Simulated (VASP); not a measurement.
# GW on NaH: a test of the settings, part 2 of 2

How far does the GW correction to the gap of NaH depend on the settings? The starting structure is a measured crystal structure from the Crystallography Open Database. Cell and atoms stay as given.

VASP 6.6.1.

Results so far: G0W0 (response cutoff 100 eV, 4×4×4 mesh) 5.86 eV; G0W0 (response cutoff 160 eV, 4×4×4 mesh) 5.94 eV; G0W0 (response cutoff 240 eV, 4×4×4 mesh) 6.00 eV.

## 5. GW0 with iterated eigenvalues (response cutoff 160 eV, 4×4×4 mesh)

Level of this step: evGW0 on LDA; plane waves and PAW (Na_sv_GW, H_GW) (VASP).

It reads the orbitals and their derivatives (WAVECAR and WAVEDER) of a run with the empty bands, which follows a ground-state run; neither is shown.

Input file INCAR:

```
SYSTEM = NaH
PREC = Accurate
ENCUT = 400
ISMEAR = 0
SIGMA = 0.01
LREAL = .FALSE.
GGA = CA
NBANDS = 136
ALGO = EVGW0
NELMGW = 4
ENCUTGW = 160
NOMEGA = 40
PRECFOCK = Fast
NBANDSGW = 16
LWAVE = .FALSE.
LCHARG = .FALSE.
```

Input file POSCAR:

```
NaH
1.0
    0.0000000000      2.4400000000      2.4400000000
    2.4400000000      0.0000000000      2.4400000000
    2.4400000000      2.4400000000      0.0000000000
Na H
1 1
Direct
    0.0000000000      0.0000000000      0.0000000000
    0.5000000000      0.5000000000      0.5000000000
```

Input file KPOINTS:

```
Automatic mesh
0
Gamma
4 4 4
0 0 0
```

The projector-augmented-wave data sets are Na_sv_GW and H_GW (LDA family, release 64).

Run with:

```
$ mpirun -np 4 vasp_std
```

The program printed:

```text
[banner, memory and clock lines left out]
running    4 mpi-ranks, on    1 nodes
[...]
[... a notice as in an earlier step ...]

 LDA part: xc-table for (Slater(with rela. corr.)+CA(PZ))
 , standard interpolation
 found WAVECAR, reading the header
 POSCAR, INCAR and KPOINTS ok, starting setup
[...]
reading WAVECAR
 the WAVECAR file was read successfully
 initial charge from wavefunction
 available memory per node:    189.10 GB, setting MAXMEM to    193642

 The Fermi energy was updated, please check that it is located mid-gap
 values below the HOMO (VB) or above the LUMO (CB) will cause erroneous energies
 E-fermi :   0.3743

 calculate exact exchange contribution
 the WAVEDER file was read successfully
energies w=
    0.000    0.000    1.408    0.000    2.808    0.000    4.192    0.000
    5.556    0.000    6.893    0.000    8.203    0.000    9.484    0.000
   10.737    0.000   11.965    0.000   13.171    0.000   14.359    0.000
[...]
total number of BLAS operations         89.78 Gflops
NQ=   4    0.2500    0.2500    0.0000,
|.........|.........|.........|.........|.........|.........|.........|.........
 performed        833000 updates of chi_q(r,r)
 total number of BLAS operations        124.43 Gflops
NQ=   5    0.5000    0.2500    0.0000,
|.........|.........|.........|.........|.........|.........|.........|.........
 performed       1177000 updates of chi_q(r,r)
 total number of BLAS operations        172.51 Gflops
NQ=   6   -0.2500    0.2500    0.0000,
|.........|.........|.........|.........|.........|.........|.........|.........
 performed       1478000 updates of chi_q(r,r)
 total number of BLAS operations        215.81 Gflops
NQ=   7    0.5000    0.5000    0.0000,
|.........|.........|.........|.........|.........|.........|.........|.........
 performed       1657000 updates of chi_q(r,r)
 total number of BLAS operations        238.62 Gflops
NQ=   8   -0.2500    0.5000    0.2500,
|.........|.........|.........|.........|.........|.........|.........|.........
 performed       1906000 updates of chi_q(r,r)
 total number of BLAS operations        279.96 Gflops
 resolving degeneracies of screened two electron integrals

 calculate QP shifts <psi_nk| G(iteration)W_0 |psi_nk>: iteration 4
 entering main loop
```

It took 1.8 min on 4 MPI ranks of AMD EPYC 7R43, shared host; peak memory 0.55 GiB; 7.3 min of CPU time.

Parts of OUTCAR (step 5):

```text
 QP shifts <psi_nk| G(iteration)W_0 |psi_nk>: iteration 2
 k-point   1 :       0.0000    0.0000    0.0000
  band No. old QP-enery  QP-energies   sigma(KS)   T+V_ion+V_H  V^pw_x(r,r')   Z            occupation Imag(sigma)
    ...
      2     -28.5349     -29.7120     -34.8700       4.7369     -41.3139       0.7365       2.0000       0.5070
      3     -28.5349     -29.7120     -34.8700       4.7369     -41.3139       0.7365       2.0000       0.5070
      4     -28.5349     -29.7120     -34.8700       4.7369     -41.3139       0.7365       2.0000       0.5070
      5      -6.6403      -6.9934     -10.9296       3.8098     -13.5716       0.7364       2.0000       0.8060
      6       9.7900       9.9981      -9.3405      19.4054      -4.8379       0.7571       0.0000      -0.8467
      7      14.8299      15.0575      -5.4438      20.5492      -1.2388       0.8263       0.0000      -1.0963
      8      14.8299      15.0575      -5.4438      20.5492      -1.2388       0.8263       0.0000      -1.0963
      9      14.8299      15.0575      -5.4438      20.5492      -1.2388       0.8263       0.0000      -1.0963
    ...

 QP shifts <psi_nk| G(iteration)W_0 |psi_nk>: iteration 3
 k-point   1 :       0.0000    0.0000    0.0000
  band No. old QP-enery  QP-energies   sigma(KS)   T+V_ion+V_H  V^pw_x(r,r')   Z            occupation Imag(sigma)
    ...
      2     -29.7120     -30.0353     -34.8778       4.7369     -41.3139       0.7537       2.0000       0.5017
      3     -29.7120     -30.0353     -34.8778       4.7369     -41.3139       0.7537       2.0000       0.5017
      4     -29.7120     -30.0353     -34.8778       4.7369     -41.3139       0.7537       2.0000       0.5017
      5      -6.9934      -7.0674     -10.9037       3.8098     -13.5716       0.7368       2.0000       0.8176
      6       9.9981      10.0384      -9.3541      19.4054      -4.8379       0.7578       0.0000      -0.8523
      7      15.0575      15.0957      -5.4455      20.5492      -1.2388       0.8264       0.0000      -1.0988
      8      15.0575      15.0957      -5.4455      20.5492      -1.2388       0.8264       0.0000      -1.0988
      9      15.0575      15.0957      -5.4455      20.5492      -1.2388       0.8264       0.0000      -1.0988
    ...

 QP shifts <psi_nk| G(iteration)W_0 |psi_nk>: iteration 4
 k-point   1 :       0.0000    0.0000    0.0000
  band No. old QP-enery  QP-energies   sigma(KS)   T+V_ion+V_H  V^pw_x(r,r')   Z            occupation Imag(sigma)
    ...
      2     -30.0353     -30.1119     -34.8738       4.7369     -41.3139       0.7538       2.0000       0.5022
      3     -30.0353     -30.1119     -34.8738       4.7369     -41.3139       0.7538       2.0000       0.5022
      4     -30.0353     -30.1119     -34.8738       4.7369     -41.3139       0.7538       2.0000       0.5022
      5      -7.0674      -7.0827     -10.8980       3.8098     -13.5716       0.7369       2.0000       0.8207
      6      10.0384      10.0455      -9.3575      19.4054      -4.8379       0.7577       0.0000      -0.8539
      7      15.0957      15.1016      -5.4464      20.5492      -1.2388       0.8264       0.0000      -1.0990
      8      15.0957      15.1016      -5.4464      20.5492      -1.2388       0.8264       0.0000      -1.0990
      9      15.0957      15.1016      -5.4464      20.5492      -1.2388       0.8264       0.0000      -1.0990
    ...

[... 3 parts as in an earlier step ...]

[... 1 further part left out ...]
[key lines of the parts left out:]
E-fermi :   0.3743
```

GW0 with iterated eigenvalues (response cutoff 160 eV, 4×4×4 mesh): the quasiparticle gap on this mesh is 6.503 eV, +3.145 eV from the LDA gap on the same points, with 136 bands.

## 6. G0W0 (response cutoff 100 eV, 5×5×5 mesh)

It reads the orbitals and their derivatives (WAVECAR and WAVEDER) of a run with the empty bands, which follows a ground-state run; neither is shown.

INCAR: that of step 5 with these lines changed.

```diff
@@ -7,6 +7,6 @@
 GGA = CA
-NBANDS = 136
+NBANDS = 68
 ALGO = EVGW0
-NELMGW = 4
-ENCUTGW = 160
+NELMGW = 1
+ENCUTGW = 100
 NOMEGA = 40
```

POSCAR is that of step 5.

Input file KPOINTS:

```
Automatic mesh
0
Gamma
5 5 5
0 0 0
```

Run with:

```
$ mpirun -np 4 vasp_std
```

The program printed:

```text
[banner, memory and clock lines left out]
running    4 mpi-ranks, on    1 nodes
[...]
[... a notice as in an earlier step ...]

 LDA part: xc-table for (Slater(with rela. corr.)+CA(PZ))
 , standard interpolation
 found WAVECAR, reading the header
 POSCAR, INCAR and KPOINTS ok, starting setup
[...]
reading WAVECAR
 the WAVECAR file was read successfully
 initial charge from wavefunction
 available memory per node:    194.35 GB, setting MAXMEM to    199009

 The Fermi energy was updated, please check that it is located mid-gap
 values below the HOMO (VB) or above the LUMO (CB) will cause erroneous energies
 E-fermi :   0.6969

 calculate exact exchange contribution
 the WAVEDER file was read successfully
energies w=
    0.000    0.000    1.780    0.000    3.551    0.000    5.304    0.000
    7.032    0.000    8.730    0.000   10.395    0.000   12.026    0.000
   13.623    0.000   15.187    0.000   16.723    0.000   18.236    0.000
[...]
total number of BLAS operations         36.62 Gflops
NQ=   6   -0.4000    0.2000    0.0000,
|.........|.........|.........|.........|.........|.........|.........|.........
 performed       1402000 updates of chi_q(r,r)
 total number of BLAS operations         47.26 Gflops
NQ=   7   -0.2000    0.2000    0.0000,
|.........|.........|.........|.........|.........|.........|.........|.........
 performed       1665000 updates of chi_q(r,r)
 total number of BLAS operations         56.18 Gflops
NQ=   8    0.4000    0.4000    0.0000,
|.........|.........|.........|.........|.........|.........|.........|.........
 performed       1863000 updates of chi_q(r,r)
 total number of BLAS operations         62.68 Gflops
NQ=   9   -0.4000    0.4000    0.0000,
|.........|.........|.........|.........|.........|.........|.........|.........
 performed       2126000 updates of chi_q(r,r)
 total number of BLAS operations         73.31 Gflops
NQ=  10   -0.4000    0.4000    0.2000,
|.........|.........|.........|.........|.........|.........|.........|.........
 performed       2454000 updates of chi_q(r,r)
 total number of BLAS operations         85.84 Gflops
 resolving degeneracies of screened two electron integrals

 calculate QP shifts <psi_nk| G(iteration)W_0 |psi_nk>: iteration 1
 entering main loop
```

It took 39 s on 4 MPI ranks; peak memory 0.49 GiB; 2.5 min of CPU time.

OUTCAR, selected parts (step 6):

```text
 QP shifts <psi_nk| G(iteration)W_0 |psi_nk>: iteration 1
 for sc-GW calculations column KS-energies equals QP-energies in previous step
 and V_xc(KS)=  KS-energies - (<T + V_ion + V_H > + <T+V_H+V_ion>^1  + <V_x>^1)
 k-point   1 :       0.0000    0.0000    0.0000
  band No.  KS-energies  QP-energies   sigma(KS)   V_xc(KS)     V^pw_x(r,r')   Z            occupation Imag(sigma)
    ...
      2     -23.5354     -29.0793     -35.5198     -28.2715     -41.3109       0.7649       2.0000       0.4954
      3     -23.5354     -29.0793     -35.5198     -28.2715     -41.3109       0.7649       2.0000       0.4954
      4     -23.5354     -29.0793     -35.5198     -28.2715     -41.3109       0.7649       2.0000       0.4954
      5      -5.0064      -6.5899     -10.9661      -8.8169     -13.5711       0.7368       2.0000       0.8184
      6       8.8417       9.9906      -9.0619     -10.5659      -4.8401       0.7639       0.0000      -0.8719
      7      13.6607      14.9010      -5.3927      -6.8882      -1.2391       0.8294       0.0000      -1.1069
      8      13.6607      14.9010      -5.3927      -6.8882      -1.2391       0.8294       0.0000      -1.1069
      9      13.6607      14.9010      -5.3927      -6.8882      -1.2391       0.8294       0.0000      -1.1069
    ...

[... 1 part as in an earlier step ...]

[... 2 further parts left out ...]
[key lines of the parts left out:]
E-fermi :   0.6969
```

G0W0 (response cutoff 100 eV, 5×5×5 mesh): the quasiparticle gap on this mesh is 6.700 eV, +2.488 eV from the LDA gap on the same points, with 68 bands.

## 7. The runs compared

| run | LDA gap on the mesh (eV) | GW gap (eV) | correction (eV) | bands |
| --- | --- | --- | --- | --- |
| G0W0 (response cutoff 100 eV, 4×4×4 mesh) | 3.359 | 5.858 | 2.5 | 68 |
| G0W0 (response cutoff 160 eV, 4×4×4 mesh) | 3.359 | 5.941 | 2.582 | 136 |
| G0W0 (response cutoff 240 eV, 4×4×4 mesh) | 3.359 | 5.998 | 2.639 | 248 |
| GW0 with iterated eigenvalues (response cutoff 160 eV, 4×4×4 mesh) | 3.359 | 6.503 | 3.145 | 136 |
| G0W0 (response cutoff 100 eV, 5×5×5 mesh) | 4.212 | 6.7 | 2.488 | 68 |

## 8. Summary of results

```
gap, G0W0 (response cutoff 100 eV, 4×4×4 mesh)                          : 5.858 eV
gap, G0W0 (response cutoff 160 eV, 4×4×4 mesh)                          : 5.941 eV
gap, G0W0 (response cutoff 240 eV, 4×4×4 mesh)                          : 5.998 eV
gap, GW0 with iterated eigenvalues (response cutoff 160 eV, 4×4×4 mesh) : 6.503 eV
gap, G0W0 (response cutoff 100 eV, 5×5×5 mesh)                          : 6.700 eV
```

In words: The correction to the LDA gap of NaH is +2.500 eV at a response cutoff of 100 eV, +2.582 eV at a response cutoff of 160 eV, +2.639 eV at a response cutoff of 240 eV. The number of bands rises with the cutoff. On a 5×5×5 mesh in place of 4×4×4 the correction is +2.488 eV against +2.500 eV. The LDA gap lies between other k-points on the two meshes (-0.4000 0.4000 0.0000 to -0.4000 0.2000 0.0000 against -0.2500 0.5000 0.2500 to 0.5000 0.0000 0.0000), so the two corrections belong to different transitions. Iterating the eigenvalues in G raises the gap by +0.562 eV. From a response cutoff of 160 to 240 eV the correction still moves by +0.057 eV, so cutoff and bands aren't shown to be converged. The LDA gap along the bands, from another run on this structure, is 3.358 eV. On the 4×4×4 mesh it is 3.359 eV, so this mesh comes close to the edges. On the 5×5×5 mesh it is 4.212 eV, so this mesh misses the band edges. Further runs on this material are not shown.

## Rerun on a finer frequency grid

The frequency grid of the run of step 5 drew no warning, which doesn't mean that it is fine enough. The input set NOMEGA = 40 and nothing else about the grid, which reaches 226 eV with a spacing of 1.25 eV near 10 eV. Unless CSHIFT is set, fewer frequencies also mean a wider broadening of the response, and a wide broadening shifts the quasiparticle levels.

The rerun takes more frequencies, sets the end of the grid's dense part (OMEGAMAX), and fixes CSHIFT so that grid and broadening can be tested one at a time. After a fresh ground state and empty bands, the GW step runs with these changes:

```diff
-NOMEGA = 40
+NOMEGA = 384
+MAXMEM = 1400
+OMEGAMAX = 30
+CSHIFT = 0.2
```

MAXMEM only caps each rank's memory. Started by `mpirun -np 8 vasp_std`, it gives these band edges in OUTCAR:

```text
 k-point   8 :      -0.2500    0.5000    0.2500
  band No. old QP-enery  QP-energies   sigma(KS)   T+V_ion+V_H  V^pw_x(r,r')   Z            occupation Imag(sigma)
    ...
      5      -3.1673      -3.1822     -12.1448       8.9573     -13.8301       0.7365       2.0000       0.0476
    ...
 k-point   3 :       0.5000    0.0000    0.0000
  band No. old QP-enery  QP-energies   sigma(KS)   T+V_ion+V_H  V^pw_x(r,r')   Z            occupation Imag(sigma)
    ...
      6       3.0880       3.0915      -6.5681       9.6605      -3.3467       0.7983       0.0000      -0.0474
```

One finer run alone wouldn't show convergence, so it is part of a series:

| run | NOMEGA | OMEGAMAX (eV) | CSHIFT (eV) | spacing near 10 eV (eV) | gap (eV) | wall time |
| --- | --- | --- | --- | --- | --- | --- |
| first run | 40 | default | default | 1.25 | 6.503 | 1.8 min |
| the same again | 40 | default | default | 1.25 | 6.503 | 52 s |
| test | 192 | 30 | 0.4 | 0.30 | 6.295 | 74 s |
| test | 192 | 30 | 0.2 | 0.30 | 6.269 | 75 s |
| rerun | 384 | 30 | 0.2 | 0.15 | 6.274 | 1.8 min |

Doubling the grid from 192 to 384 points moves the gap by 5 meV. Halving the broadening from 0.4 to 0.2 eV moves it by 27 meV. That leaves about 0.03 eV of doubt from the frequency integration. Differences are taken before rounding. The first run was on 4 MPI ranks of AMD EPYC 7R43 (Zen 3), shared host. The new runs used another build of VASP 6.6.1, on 8 MPI ranks of AMD EPYC (Zen 4) in a virtual machine, shared host.

Each of these GW runs was repeated in this way:

| run | first gap (eV) | rerun (eV) | change (eV) | direct gap (eV) | NOMEGA | last doubling (eV) | wall time, on various hosts |
| --- | --- | --- | --- | --- | --- | --- | --- |
| G0W0 on LDA, 68 bands, ENCUTGW 100 eV, 4×4×4 mesh | 5.858 | 5.652 | -0.207 | 6.793 → 6.562 | 40 → 384 | -0.013 | 17 s (4 ranks) → 14 s (4 ranks) |
| G0W0 on LDA, 136 bands, ENCUTGW 160 eV, 4×4×4 mesh | 5.941 | 5.738 | -0.203 | 6.851 → 6.618 | 40 → 384 | -0.004 | 32 s (4 ranks) → 31 s (8 ranks) |
| evGW0 on LDA, 136 bands, ENCUTGW 160 eV, 4×4×4 mesh (step 5) | 6.503 | 6.274 | -0.230 | 7.435 → 7.190 | 40 → 384 | +0.005 | 1.8 min (4 ranks) → 1.8 min (8 ranks) |
| G0W0 on LDA, 248 bands, ENCUTGW 240 eV, 4×4×4 mesh | 5.998 | 5.789 | -0.209 | 6.894 → 6.665 | 40 → 384 | -0.005 | 62 s (4 ranks) → 86 s (8 ranks) |
| G0W0 on LDA, 68 bands, ENCUTGW 100 eV, 5×5×5 mesh (step 6) | 6.700 | 6.495 | -0.205 | 7.240 → 7.025 | 40 → 384 | -0.001 | 39 s (4 ranks) → 22 s (8 ranks) |

The coarse grids put every gap too high, by 0.20 to 0.23 eV. The reruns' values replace them. Differences between these gaps change by up to 0.027 eV. Anything else that rests on VASP's first quasiparticle levels still carries the first grid's error. The reruns keep the bands, response cutoff and k mesh of the first, so they say nothing about convergence in those.

[Lines on the potential files, build, host, timing and source positions are cut from VASP's logs without a mark.]

[Logs are printed without paths, hosts, clocks, repeated set-up lines and the standing remarks that a program may print on its own settings, such as how far it seeks lower states.]

[Hosts, paths, dates, database ids (printed as entryN), source tags and the programs' standing remarks are cut or masked in the printed files.]
